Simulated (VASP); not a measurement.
# LiMn8O8 (a cell with a defect) in VASP: notebook

The runs below take LiMn8O8 (a cell with a defect) through single point, with r2SCAN+D3(BJ).

Everything below comes from runs of VASP 6.6.1. Logs are shortened: lines on timing, memory, paths and dates and some standing lists are left out, and cuts for length are marked.

### Step 1. The cell of the first run

The cell holds a defect, 17 atoms: a = 6.246 Å, b = 6.246 Å, c = 6.246 Å, α = 60.00°, β = 60.00°, γ = 60.00°.

### Step 2. Single point, r2SCAN+D3(BJ), collinear spin, ferromagnetic start

The input, POSCAR:

```
LiMn8O8
1.0
    0.0000000000      4.4169000000      4.4169000000
    4.4169000000      0.0000000000      4.4169000000
    4.4169000000      4.4169000000      0.0000000000
Mn O Li
8 8 1
Direct
   -0.0187688198      0.0439222079     -0.0437410854
    0.0178292468      0.0194593493      0.5340057506
    0.0193687881      0.5122257692     -0.0272023365
    0.0002377233      0.4539269623      0.5245194593
    0.4770200820     -0.0025696756      0.0027734384
    0.4740089203      0.0064864498      0.5021961104
    0.4930607440      0.5113314768      0.0149652471
    0.5031470036      0.5142633974      0.4784011411
    0.2546016437      0.2759967398      0.2208449365
    0.2471190201      0.2714799973      0.7393194322
    0.2411872580      0.7590844257      0.2548620073
    0.3090515973      0.7139056805      0.7322669746
    0.7363082705      0.2335801127      0.2537073513
    0.7025289230      0.2221693948      0.7672802192
    0.7716611198      0.7431796056      0.2403382463
    0.7978786026      0.7360931875      0.7376780095
    0.9108084856      0.8508342955      0.3985713962
```

The input, INCAR.step1:

```
SYSTEM = LiMn8O8
  ALGO = Normal
  EDIFF = 1E-4
  ENCUT = 520
  GGA = PE
  ISMEAR = -1
  ISPIN = 2
  LASPH = .True.
  LCHARG = .False.
  LMAXMIX = 4
  LREAL = Auto
  LWAVE = .True.
  MAGMOM = 4.04 4.04 4.2 4.04 4.2 4.04 4.2 4.2 0.28 0.28 0.23 0.28 0.23 0.28 0.23 0.23 0
  NBANDS = 96
  NELM = 150
  PREC = Accurate
  SIGMA = 0.05
```

The input, INCAR.step2:

```
SYSTEM = LiMn8O8
  ALGO = Normal
  EDIFF = 1E-7
  ENCUT = 520
  ISIF = 2
  ISMEAR = -1
  ISPIN = 2
  ISTART = 1
  IVDW = 12
  LASPH = .True.
  LCHARG = .True.
  LELF = .True.
  LMAXMIX = 4
  LMIXTAU = .True.
  LORBIT = 11
  LREAL = Auto
  LVHAR = .True.
  LWAVE = .False.
  MAGMOM = 4.04 4.04 4.2 4.04 4.2 4.04 4.2 4.2 0.28 0.28 0.23 0.28 0.23 0.28 0.23 0.23 0
  METAGGA = R2SCAN
  NBANDS = 96
  NELM = 150
  PREC = Accurate
  SIGMA = 0.05
  VDW_A1 = 0.49484001
  VDW_A2 = 5.73083694
  VDW_S6 = 1.0
  VDW_S8 = 0.78981345
```

The input, KPOINTS:

```
k-points
0
Gamma
  2 2 2
  0 0 0
```

Potentials or basis: VASP PAW PBE potentials, release 64 (Mn_pv, O, Li_sv).

Run with:

```
> cat potpaw_PBE.64/Mn_pv/POTCAR potpaw_PBE.64/O/POTCAR potpaw_PBE.64/Li_sv/POTCAR > POTCAR
> cp INCAR.step1 INCAR
> mpirun -np 1 vasp_std > vasp.out
> cp INCAR.step2 INCAR
> mpirun -np 1 vasp_std > vasp.out
```

OUTCAR:

```text
SYSTEM = LiMn8O8
   EDIFF = 1E-7
   ENCUT = 520
   ISIF = 2
   ISMEAR = -1
   ISPIN = 2
   ISTART = 1
   IVDW = 12
   LASPH = .True.
   LORBIT = 11
   LREAL = Auto
   METAGGA = R2SCAN
   NELM = 150
   PREC = Accurate
 IVDW          = 12

 ion  position               nearest neighbor table
   1  0.981  0.044  0.956-  14 2.11  13 2.18  10 2.19  15 2.28  17 2.29  11 2.47  12 2.49   2 2.61
                             4 2.63   6 2.96   7 3.00   3 3.11   5 3.11   3 3.16   5 3.16
   2  0.018  0.019  0.534-  14 2.02  17 2.11  12 2.21   9 2.22  16 2.25  11 2.40  13 2.52   1 2.61
                             4 2.63   6 2.72   3 2.98   8 3.12   5 3.13
   3  0.019  0.512  0.973-  16 2.02  10 2.10   9 2.14  12 2.19  15 2.20  13 2.48   2 2.98   5 3.05
                             8 3.06   4 3.06   7 3.10   1 3.11   1 3.16   7 3.17
   4  0.000  0.454  0.525-  17 2.04  10 2.06   9 2.16  16 2.22  15 2.28  14 2.35  11 2.42   1 2.63
                             2 2.63   6 2.88   3 3.06   8 3.08   7 3.13   7 3.15
   5  0.477  0.997  0.003-  14 1.99  11 2.10  10 2.19   9 2.21  16 2.35  15 2.36   7 2.95   8 3.00
                             3 3.05   6 3.11   1 3.11   2 3.13   6 3.14   1 3.16
   6  0.474  0.006  0.502-  12 2.06  13 2.16   9 2.22  10 2.22  17 2.24  15 2.33  16 2.49   2 2.72
                             4 2.88   1 2.96   8 3.06   7 3.10   5 3.11   5 3.14   7 3.15
   7  0.493  0.511  0.015-  12 2.09   9 2.10  13 2.14  11 2.15  16 2.35  14 2.40   8 2.94   5 2.95
                             1 3.00   3 3.10   6 3.10   4 3.13   4 3.15   6 3.15   3 3.17
   8  0.503  0.514  0.478-  12 2.02  11 2.15  14 2.20  15 2.20  10 2.20  13 2.24   7 2.94   5 3.00
                             3 3.06   6 3.06   4 3.08   2 3.12
   9  0.255  0.276  0.221-   7 2.10   3 2.14   4 2.16   5 2.21   2 2.22   6 2.22
  10  0.247  0.271  0.739-   4 2.06   3 2.10   5 2.19   1 2.19   8 2.20   6 2.22
  11  0.241  0.759  0.255-  17 1.69   5 2.10   8 2.15   7 2.15   2 2.40   4 2.42   1 2.47
  12  0.309  0.714  0.732-   8 2.02   6 2.06   7 2.09   3 2.19   2 2.21   1 2.49
  13  0.736  0.234  0.254-  17 1.98   7 2.14   6 2.16   1 2.18   8 2.24   3 2.48   2 2.52
  14  0.703  0.222  0.767-   5 1.99   2 2.02   1 2.11   8 2.20   4 2.35   7 2.40
  15  0.772  0.743  0.240-  17 2.07   8 2.20   3 2.20   1 2.28   4 2.28   6 2.33   5 2.36
  16  0.798  0.736  0.738-  17 1.73   3 2.02   4 2.22   2 2.25   5 2.35   7 2.35   6 2.49
  17  0.911  0.851  0.399-  11 1.69  16 1.73  13 1.98   4 2.04  15 2.07   2 2.11   6 2.24   1 2.29

  LATTYP: Found a face centered cubic cell.
 ALAT       =     8.8338000000

  Lattice vectors:

 A1 = (   0.0000000000,   4.4169000000,   4.4169000000)
 A2 = (   4.4169000000,   0.0000000000,   4.4169000000)
 A3 = (   4.4169000000,   4.4169000000,   0.0000000000)

Analysis of symmetry for initial positions (statically):
=====================================================================
 Subroutine PRICEL returns:
 Original cell was already a primitive cell.

 Routine SETGRP: Setting up the symmetry group for a
 face centered cubic supercell.

 Subroutine GETGRP returns: Found  1 space group operations
 (whereof  1 operations were pure point group operations)
 out of a pool of 48 trial point group operations.

The static configuration has the point symmetry C_1 .

Analysis of symmetry for dynamics (positions and initial velocities):
=====================================================================
 Subroutine PRICEL returns:
 Original cell was already a primitive cell.

 Routine SETGRP: Setting up the symmetry group for a
 face centered cubic supercell.

 Subroutine GETGRP returns: Found  1 space group operations
 (whereof  1 operations were pure point group operations)
 out of a pool of 48 trial point group operations.

The dynamic configuration has the point symmetry C_1 .

Analysis of structural, dynamic, and magnetic symmetry:
=====================================================================
 Subroutine PRICEL returns:
 Original cell was already a primitive cell.

 Routine SETGRP: Setting up the symmetry group for a
 face centered cubic supercell.

 Subroutine GETGRP returns: Found  1 space group operations
 (whereof  1 operations were pure point group operations)
 out of a pool of 48 trial point group operations.

The overall configuration has the point symmetry C_1 .

 Subroutine INISYM returns: Found  1 space group operations
 (whereof  1 operations are pure point group operations),
 and found     1 'primitive' translations

----------------------------------------------------------------------------------------

                                     Primitive cell

  volume of cell :     172.3387

  direct lattice vectors                    reciprocal lattice vectors
[... 95 lines left out ...]
   LNONCOLLINEAR =      F non collinear calculations
   LSORBIT =      F    spin-orbit coupling
   LASPH  =      T    aspherical Exc in radial PAW
   ENCUT  =  520.0 eV  38.22 Ry    6.18 a.u.  11.61 11.61 11.61*2*pi/ulx,y,z
   NELM   =    150;   NELMIN=  2; NELMDL=  0     # of ELM steps
   EDIFF  = 0.1E-06   stopping-criterion for ELM
   LREAL  =      T    real-space projection
   EDIFFG = 0.1E-05   stopping-criterion for IOM
   NSW    =      0    number of steps for IOM
   IBRION =     -1    ionic relax: 0-MD 1-quasi-New 2-CG
   NFREE  =      0    steps in history (QN), initial steepest desc. (CG)
   ISIF   =      2    stress and relaxation
   ISYM   =      2    0-nonsym 1-usesym 2-fastsym
   POTIM  = 0.5000    time-step for ionic-motion
   TEBEG  =    0.0;   TEEND  =   0.0 temperature during run
   PSTRESS=    0.0 pullay stress
   NELECT =     155.0000    total number of electrons
   NUPDOWN=      -1.0000    fix difference up-down
   EMIN   =  10.00;   EMAX   =-10.00  energy-range for DOS
   EFERMI =   0.00;   METHOD = LEGACY
   ISMEAR =    -1;   SIGMA  =   0.05  broadening in eV -4-tet -1-fermi 0-gaus
   EFERMI_NEDOS =   21; number of points for ismear=-14 and -15
   IALGO  =     38    algorithm
   IMIX   =      4    mixing-type and parameters
     AMIX     =   0.40;   BMIX     =  1.00
     AMIX_MAG =   1.60;   BMIX_MAG =  1.00
  volume/ion in A,a.u.               =      10.14        68.41
  Fermi-wavevector in a.u.,A,eV,Ry     =   1.580245  2.986231 33.976130  2.497175
  Thomas-Fermi vector in A             =   2.680502
   LORBIT       =     11    0 simple, 1 ext, 2 COOP (PROOUT), +10 PAW based schemes
   METAGGA = R2SCAN    functional components
   LHFCALC =     F    Hartree Fock is set to
   AEXX    =    0.0000 exact exchange contribution
   IVDW    =    12    specifies the selected vdW correction
   LEPSILON=     F    determine dielectric tensor
   LRPA    =     F    only Hartree local field effects (RPA)
 spin polarized calculation
  energy-cutoff  :      520.00
  volume of cell :      172.34
 maximum number of plane-waves:      4656
 NGX is ok and might be reduce to    48
   NGX = 23   NGY = 23   NGZ = 23

 number of electron     155.0000001 magnetization      36.9999998

 Free energy of the ion-electron system (eV)
  ---------------------------------------------------
  ext. energy  EPLUGINS =         0.00000000
  ---------------------------------------------------
  free energy    TOTEN  =      -193.85537584 eV

  energy without entropy =     -193.81883803  energy(sigma->0) =     -193.83710693

 E-fermi :   8.7974     XC(G=0): -12.8264

 val. band max:        8.7830699966   @ k =   0.5000   0.0000   0.5000
 cond. band min:       8.8153932688   @ k =   0.5000   0.5000   0.5000
 fundamental gap:      0.0323232722
 Fermi energy:         8.7974225134

 spin component 1

 k-point     1 :       0.0000    0.0000    0.0000
  band No.  band energies     occupation
      1     -44.9112      1.00000
      2     -44.9048      1.00000
      3     -44.8782      1.00000
      4     -44.8123      1.00000
      5     -44.7953      1.00000
      6     -44.7834      1.00000
[... 725 lines left out ...]
     88       6.2065      1.00000
     89       6.2750      1.00000
 Fermi energy:         8.7974225134

 spin component 2

 k-point     1 :       0.0000    0.0000    0.0000
  band No.  band energies     occupation
      1     -40.2913      1.00000
      2     -38.9968      1.00000
      3     -38.8643      1.00000
      4     -38.8597      1.00000
      5     -38.8186      1.00000
      6     -38.8118      1.00000
[... 725 lines left out ...]
     88      11.2825      0.00000
     89      11.3436      0.00000
 [bands above 89 left out]

------------------------ aborting loop because EDIFF is reached ----------------------------------------

 Edisp (eV)   -1.62199

 E8    (eV) :    -0.4945

  FORCE on cell =-STRESS in cart. coord.  units (eV):
  Direction    XX          YY          ZZ          XY          YZ          ZX
  --------------------------------------------------------------------------------------
  -------------------------------------------------------------------------------------
  Total       7.98562     8.15885     8.24650    -0.01768     0.48073     1.08925
  in kB      74.23973    75.85023    76.66510    -0.16438     4.46919    10.12637
  external pressure =       75.59 kB  Pullay stress =        0.00 kB

 VOLUME and BASIS-vectors are now :
 -----------------------------------------------------------------------------
  energy-cutoff  :      520.00
  volume of cell :      172.34
      direct lattice vectors                 reciprocal lattice vectors
     0.000000000  4.416900000  4.416900000    -0.113201567  0.113201567  0.113201567
     4.416900000  0.000000000  4.416900000     0.113201567 -0.113201567  0.113201567
     4.416900000  4.416900000  0.000000000     0.113201567  0.113201567 -0.113201567

 POSITION                                       TOTAL-FORCE (eV/Angst)
 -----------------------------------------------------------------------------------
      4.41770      8.55770      4.52800        -0.234012      0.374941      0.003183
      2.44460      2.43740      0.16470         0.032625      0.006226      0.698592
      6.55920      4.38230      2.34800         0.537337      0.855805     -0.381756
      4.32170      2.31780      2.00600        -1.160601      0.192092     -0.740766
      4.41780      2.11920      6.51250         0.152058      0.122907      0.317664
      2.24680      4.31180      2.12230         0.550971     -0.532935      0.083958
[... 9 lines left out ...]
      6.50950      6.78240      6.77540         0.539490     -0.428272     -1.008255
      5.51850      5.78340      7.78100         0.142665     -1.973349      0.356133
 -----------------------------------------------------------------------------------
    total drift:                               -0.046082     -0.085096      0.055948

  FREE ENERGIE OF THE ION-ELECTRON SYSTEM (eV)
  ---------------------------------------------------
  free  energy   TOTEN  =      -195.4773628931 eV

  energy  without entropy=     -195.4408250878  energy(sigma->0) =     -195.45909399

 total charge

# of ion       s       p       d       tot
------------------------------------------
    1        0.224   6.184   5.083  11.491
    2        0.241   6.199   5.121  11.561
    3        0.233   6.201   4.976  11.410
    4        0.235   6.192   5.113  11.540
    5        0.232   6.197   4.973  11.401
    6        0.228   6.186   5.044  11.458
[... 9 lines left out ...]
   16        1.564   3.490   0.000   5.054
   17        2.066   0.096   0.000   2.162
--------------------------------------------------
tot         16.413  77.487  40.284 134.184

 magnetization (x)

# of ion       s       p       d       tot
------------------------------------------
    1        0.023   0.023   4.197   4.243
    2        0.021   0.024   4.097   4.141
    3        0.033   0.025   4.212   4.270
    4        0.028   0.022   4.062   4.112
    5        0.036   0.025   4.214   4.275
    6        0.034   0.024   4.208   4.267
[... 9 lines left out ...]
   16        0.030   0.152   0.000   0.182
   17        0.005   0.015   0.000   0.020
--------------------------------------------------
tot          0.469   1.469  33.616  35.555
```

Wall time 70 min (1 thread of Intel Xeon 8259CL, shared host); peak memory 0.58 GiB.

What came out:

```yaml
Free_energy: -195.4774 eV
Largest_force: 2.010 eV/Å
Net_moment: 37.00 μB per cell
Site_moments: Mn +4.24, +4.14, +4.27, +4.11, +4.28, +4.37, +4.36 (equal values listed once); O +0.19, +0.18, +0.21 (equal values listed once); Li +0.02 μB
Valence_electrons_inside_the_program's_atomic_spheres: Mn 11.49, 11.56, 11.41, 11.54, 11.40, 11.46 (equal values listed once); O 5.04, 5.05, 5.06, 5.02, 5.00 (equal values listed once); Li 2.16
Dispersion_energy_per_atom: -0.095 eV
```

Forces in eV/Å, atoms in the order of the input:
```
Mn  -0.234  0.375  0.003
Mn   0.033  0.006  0.699
Mn   0.537  0.856 -0.382
Mn  -1.161  0.192 -0.741
Mn   0.152  0.123  0.318
Mn   0.551 -0.533  0.084
Mn  -0.723 -0.146  0.038
Mn  -0.744  0.705 -0.291
O   -0.065 -0.096 -0.786
O   -0.179  0.473 -0.399
O   -0.550  0.347  1.153
O    0.949 -0.293 -0.104
O    0.131  0.259  0.170
O    0.365 -0.100  0.807
O    0.254  0.234  0.085
O    0.539 -0.428 -1.008
Li   0.143 -1.973  0.356
```

Levels at points of the mesh, in eV from the Fermi level:
Spin up:
```tsv
k point	band 89	band 90	band 91	band 92	band 93
(0.00, 0.00, 0.00)	-2.55	-1.55	-1.36	-1.15	-1.13
(0.50, 0.00, 0.00)	-2.11	-2.03	-1.97	-1.84	-1.75
(0.00, 0.50, 0.00)	-2.14	-2.03	-1.97	-1.89	-1.74
(0.00, 0.00, 0.50)	-2.13	-2.07	-1.96	-1.89	-1.79
(0.50, 0.50, 0.50)	-2.13	-2.06	-1.97	-1.91	-1.72
(0.50, 0.50, 0.00)	-2.42	-2.34	-2.24	-2.03	-1.83
(0.00, 0.50, 0.50)	-2.50	-2.42	-2.27	-2.07	-1.97
(0.50, 0.00, 0.50)	-2.52	-2.42	-2.29	-2.02	-1.84
```
Spin down:
| k point | band 55 | band 56 | band 57 | band 58 | band 59 | band 60 | band 61 | band 62 | band 63 | band 64 |
| --- | --- | --- | --- | --- | --- | --- | --- | --- | --- | --- |
| (0.00, 0.00, 0.00) | -4.73 | -4.65 | -4.56 | -1.82 | -1.01 | -0.94 | 0.09 | 0.45 | 0.59 | 0.66 |
| (0.50, 0.00, 0.00) | -5.42 | -5.22 | -5.04 | -1.31 | 0.10 | 0.15 | 0.27 | 0.36 | 0.57 | 0.73 |
| (0.00, 0.50, 0.00) | -5.30 | -5.22 | -5.16 | -1.44 | -0.01 | 0.12 | 0.32 | 0.36 | 0.55 | 0.74 |
| (0.00, 0.00, 0.50) | -5.27 | -5.14 | -5.11 | -1.36 | 0.04 | 0.14 | 0.21 | 0.41 | 0.48 | 0.69 |
| (0.50, 0.50, 0.50) | -5.32 | -5.27 | -5.17 | -1.40 | 0.02 | 0.15 | 0.26 | 0.38 | 0.45 | 0.83 |
| (0.50, 0.50, 0.00) | -5.47 | -5.07 | -4.92 | -1.46 | -0.20 | 0.13 | 0.40 | 0.69 | 0.91 | 0.95 |
| (0.00, 0.50, 0.50) | -5.27 | -5.12 | -5.08 | -1.50 | -0.25 | -0.03 | 0.65 | 0.82 | 0.91 | 0.98 |
| (0.50, 0.00, 0.50) | -5.25 | -5.12 | -5.01 | -1.44 | -0.12 | -0.01 | 0.51 | 0.80 | 0.86 | 1.10 |

Caveat: the k points lie up to 0.62 Å⁻¹ apart; the cutoff is under 1.25 times the usual one of these potentials, so pressure, stress and relaxed cells hold a basis-set (Pulay) error; the highest band isn't always empty, so the run may have too few bands; the PAW data sets were made with another functional, which shifts forces and pressure a little; only a ferromagnetic start was run, and an antiferromagnetic order may lie lower in energy.

(Part 1 of 2 ends here.)

In VASP's log, the TOTEN of an electronic step leaves out the dispersion correction, which the final TOTEN includes.

Refining the calculation:

The output of the VASP run above holds a warning:

```
Your highest band is occupied at some k-points! Unless you are
performing a calculation for an insulator or semiconductor, without
unoccupied bands, you have included TOO FEW BANDS!! Please increase
the parameter NBANDS in file INCAR to ensure that the highest band
is unoccupied at all k-points. It is always recommended to include
a few unoccupied bands to accelerate the convergence of
molecular-dynamics runs (even for insulators or semiconductors),
since the presence of unoccupied bands improves wavefunction
prediction and helps to suppress 'band-crossings'.
```

With 96 bands the highest one wasn't always empty. A run without an empty band can't tell whether further states should be occupied, and if they should, its results are off.

So the calculation was run again with this line in the INCAR, all else as before:

```
NBANDS = 135
```

The warning no longer appears.

|  | first run | second run |
| --- | --- | --- |
| energy per atom, σ → 0 (eV) | -11.4976 | -11.5486 |
| pressure (GPa) | 7.56 | 11.67 |
| size of the cell's net moment (μB) | 37.00 | 38.64 |
| largest force on an atom, counting any that are held fixed (eV/Å) | 2.010 | 2.030 |

With the change the net moment rises by 1.64 μB and the energy per atom falls by 0.0510 eV. As far as this setting goes, the second run's values are the better ones. The other settings and the input cell are as before, and weren't tested.

Both runs used VASP 6.6.1, the later one in a build with local bug fixes that don't change this comparison. The second took 38 min on one core of an Intel Xeon 6975P-C, on a shared host.
